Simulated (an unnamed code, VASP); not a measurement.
# TiTe2 in two plane-wave programs, part 2 of 2

Aim: how closely do two programs agree when they are given the same cell, functional and k mesh? Of the first pair: The structure shown is the end of the unnamed-code relaxation below.

VASP 6.6.1 and the unnamed code.

So far. Step 4 (Comparison): The largest component of a force difference here is 17 meV/Å. A gap on the mesh is an upper bound, since the band edges may lie between its points. Where the cell holds vacuum, a pressure given here is an average over it and none of the material.

## (6) VASP: single point, PBE, start cell, pair 2

Level of this step: PBE, no spin polarisation; plane waves and PAW (Ti_sv, Te) (VASP).

The same cell, functional, mesh and smearing now go to VASP, with its own data sets.

Contents of INCAR:

```
SYSTEM = TiTe2
PREC = Accurate
ENCUT = 400
EDIFF = 1E-06
NELM = 120
ISMEAR = 0
SIGMA = 0.01
LREAL = .FALSE.
ALGO = Normal
GGA = PE
NBANDS = 18
LASPH = .TRUE.
LORBIT = 11
LWAVE = .FALSE.
LCHARG = .FALSE.
ISIF = 2
LDIPOL = .TRUE.
IDIPOL = 3
DIPOL = 0.5 0.5 0.323
LVHAR = .TRUE.
GGA_COMPAT = .FALSE.
EFERMI = MIDGAP
NELMDL = -8
KPAR = 2
```

Contents of POSCAR:

```
TiTe2
1.0
    3.7299970000      0.0000000000      0.0000000000
   -1.8649990000      3.2302720000      0.0000000000
    0.0000000000      0.0000000000     31.0000000000
Ti Te
1 2
Direct
    0.3333334743      0.6666667699      0.3225806452
    0.6666668076      0.3333334366      0.3806451613
    0.6666668076      0.3333334366      0.2645161290
```

Contents of KPOINTS:

```
Automatic mesh
0
Gamma
12 12 1
0 0 0
```

The projector-augmented-wave data sets are Ti_sv and Te (PBE family, release 64).

On the command line:

```sh
$ mpirun -np 2 vasp_std
```

Numbers of over 12 decimals in the logs are rounded to 6 here.

The log of the run:

```text
[... set-up lines as in an earlier step ...]
 entering main loop
       N       E                     dE             d eps       ncg     rms          rms(c)
DAV:   1     0.138926978147E+03    0.13893E+03   -0.92461E+03   836   0.803E+02
DAV:   2     0.926082003220E+00   -0.13800E+03   -0.13497E+03   918   0.210E+02
DAV:   3    -0.171437702571E+02   -0.18070E+02   -0.17993E+02  1284   0.674E+01
DAV:   4    -0.181302236417E+02   -0.98645E+00   -0.98218E+00   918   0.157E+01
[...]
DAV:  24    -0.158773975179E+02   -0.64163E-05   -0.21382E-07   592   0.238E-03    0.514E-03
DAV:  25    -0.158774014496E+02   -0.39317E-05   -0.11845E-07   530   0.153E-03    0.205E-03
DAV:  26    -0.158774021979E+02   -0.74830E-06   -0.68867E-08   402   0.168E-03
   1 F= -.15877402E+02 E0= -.15877402E+02  d E =-.468520E-21
```

Parts of OUTCAR (step 6):

```text
  Total        0.1151566      0.1151565     -0.3299978     -0.0000000     -0.0000000      0.0000000
  in kB        0.4939579      0.4939579     -1.4155081     -0.0000001     -0.0000000      0.0000000
  external PRESSURE =      -0.1425308 kB  Pullay stress =       0.0000000 kB

 POSITION                                       TOTAL-FORCE (eV/Angst)
 -----------------------------------------------------------------------------------
     -0.00000      2.15352     10.00000         0.000000     -0.000000     -0.000000
      1.86500      1.07676     11.80000        -0.000000      0.000000     -0.070697
      1.86500      1.07676      8.20000        -0.000000      0.000000      0.070697
 -----------------------------------------------------------------------------------
    total drift:                               -0.000783     -0.000791      0.000181

  FREE ENERGIE OF THE ION-ELECTRON SYSTEM (eV)
  ---------------------------------------------------
  free  energy   TOTEN  =       -15.8774021979 eV

  energy  without entropy=      -15.8774021979  energy(sigma->0) =      -15.87740220

[... 1 part as in an earlier step ...]

[... 2 further parts left out ...]
[key lines of the parts left out:]
E-fermi :  -2.6622
```

The run ends at a pressure of -0.01 GPa, with forces up to 0.071 eV/Å.

## (7) Side by side

What differs besides the data sets and the points named for the pairs above, as far as they apply: the data sets hold 44 valence electrons in the unnamed code (on its PAW soft_1 files) and 24 in VASP; the unnamed code takes its cutoff from its data sets, VASP runs at 400 eV. Total energies have different zeros and are not compared.

Forces (eV/Å; atoms numbered as in POSCAR):

```
atom       unnamed x, y, z          VASP x, y, z
 Ti1   0.000, 0.000, 0.000   0.000, 0.000, 0.000
 Te2  0.000, 0.000, -0.088  0.000, 0.000, -0.071
 Te3   0.000, 0.000, 0.088   0.000, 0.000, 0.071
```

The forces differ by 8.0 meV/Å r.m.s., which is 23.9 % of the r.m.s. force of 0.033 eV/Å (both taken over all components). Where the cell holds vacuum, a pressure given here is an average over it and none of the material.

## (8) the unnamed code: relaxation, PBE

This run makes the geometry at which the two programs are then compared.

The structure compared here is the end of the unnamed-code relaxation.

This is the run of step 5 again, met here at its other cell.

## (9) VASP: single point, PBE, relaxed cell, pair 3

The same cell, functional, mesh and smearing now go to VASP, with its own data sets.

INCAR is that of step 6.

Contents of POSCAR:

```
TiTe2
1.0
    3.7477308129      0.0000000000      0.0000000000
   -1.8738654064      3.2456300905      0.0000000000
    0.0000000000      0.0000000000     31.0000000000
Ti Te
1 2
Direct
    0.3333333333      0.6666666667      0.3225806452
    0.6666666666      0.3333333334      0.3802017248
    0.6666666666      0.3333333334      0.2649595656
```

KPOINTS is that of step 6.

On the command line:

```sh
$ mpirun -np 2 vasp_std
```

The log of the run:

```text
[... set-up lines as in an earlier step ...]
 entering main loop
       N       E                     dE             d eps       ncg     rms          rms(c)
DAV:   1     0.139980511041E+03    0.13998E+03   -0.91035E+03   836   0.792E+02
DAV:   2     0.245702405071E+00   -0.13973E+03   -0.13781E+03   940   0.212E+02
DAV:   3    -0.172245646431E+02   -0.17470E+02   -0.17397E+02  1290   0.674E+01
DAV:   4    -0.181641109618E+02   -0.93955E+00   -0.93487E+00   924   0.152E+01
[...]
DAV:  24    -0.158791248511E+02   -0.58735E-05   -0.19389E-07   564   0.245E-03    0.515E-03
DAV:  25    -0.158791285926E+02   -0.37415E-05   -0.96646E-08   508   0.133E-03    0.247E-03
DAV:  26    -0.158791294379E+02   -0.84532E-06   -0.96419E-08   402   0.211E-03
   1 F= -.15879129E+02 E0= -.15879129E+02  d E =-.121944E-38
```

From OUTCAR (step 9):

```text
  Total       -0.0609378     -0.0609378     -0.0150156     -0.0000000      0.0000000      0.0000000
  in kB       -0.2589218     -0.2589218     -0.0638003     -0.0000000      0.0000000      0.0000000
  external PRESSURE =      -0.1938813 kB  Pullay stress =       0.0000000 kB

 POSITION                                       TOTAL-FORCE (eV/Angst)
 -----------------------------------------------------------------------------------
     -0.00000      2.16375     10.00000        -0.000000      0.000000     -0.000000
      1.87387      1.08188     11.78625         0.000000     -0.000000      0.016783
      1.87387      1.08188      8.21375         0.000000     -0.000000     -0.016783
 -----------------------------------------------------------------------------------
    total drift:                                0.000001     -0.000000      0.000104

  FREE ENERGIE OF THE ION-ELECTRON SYSTEM (eV)
  ---------------------------------------------------
  free  energy   TOTEN  =       -15.8791294379 eV

  energy  without entropy=      -15.8791294379  energy(sigma->0) =      -15.87912944

[... 1 part as in an earlier step ...]

[... 2 further parts left out ...]
[key lines of the parts left out:]
E-fermi :  -2.7217
```

The run ends at a pressure of -0.02 GPa, with forces up to 0.017 eV/Å.

## (10) Side by side

What differs besides the data sets and the points named for the pairs above, as far as they apply: the data sets hold 44 valence electrons in the unnamed code (on its PAW soft_1 files) and 24 in VASP. Total energies have different zeros and are not compared.

The two programs side by side:

```
              quantity  unnamed  VASP  difference
gap on the k mesh (eV)   0.181  0.181      +0.001
```

The largest component of a force difference here is 17 meV/Å. A gap on the mesh is an upper bound, since the band edges may lie between its points. Where the cell holds vacuum, a pressure given here is an average over it and none of the material.

## (11) Summary of results

```yaml
difference_in_gap_on_the_k_mesh_single_point_pbe_relaxed_cell_pair_1: 8.3e-4 eV
r_m_s_force_difference_single_point_pbe_relaxed_cell_pair_1: 8.0 meV/Å
r_m_s_force_difference_single_point_pbe_start_cell_pair_2: 8.0 meV/Å
difference_in_gap_on_the_k_mesh_single_point_pbe_relaxed_cell_pair_3: 8.2e-4 eV
r_m_s_force_difference_single_point_pbe_relaxed_cell_pair_3: 8.0 meV/Å
```

In words: The r.m.s. force difference is 8.0 meV/Å (single point, PBE, relaxed cell, pair 1), within the 12 meV/Å picked in this series as the mark of a large difference. The data sets hold unlike numbers of valence electrons (44 in the unnamed code and 24 in VASP), so part of the differences may come from the potentials. Such differences can come from data sets, numerical settings and the points named under the comparisons, not from the functional's error against experiment.

[Lines on the potential files, build, host, timing and source positions are cut from VASP's logs without a mark.]

[Logs are printed without paths, hosts, clocks, repeated set-up lines and the standing remarks that a program may print on its own settings, such as how far it seeks lower states.]

[Hosts, paths, dates, database ids (printed as entryN), source tags and the programs' standing remarks are cut or masked in the printed files.]
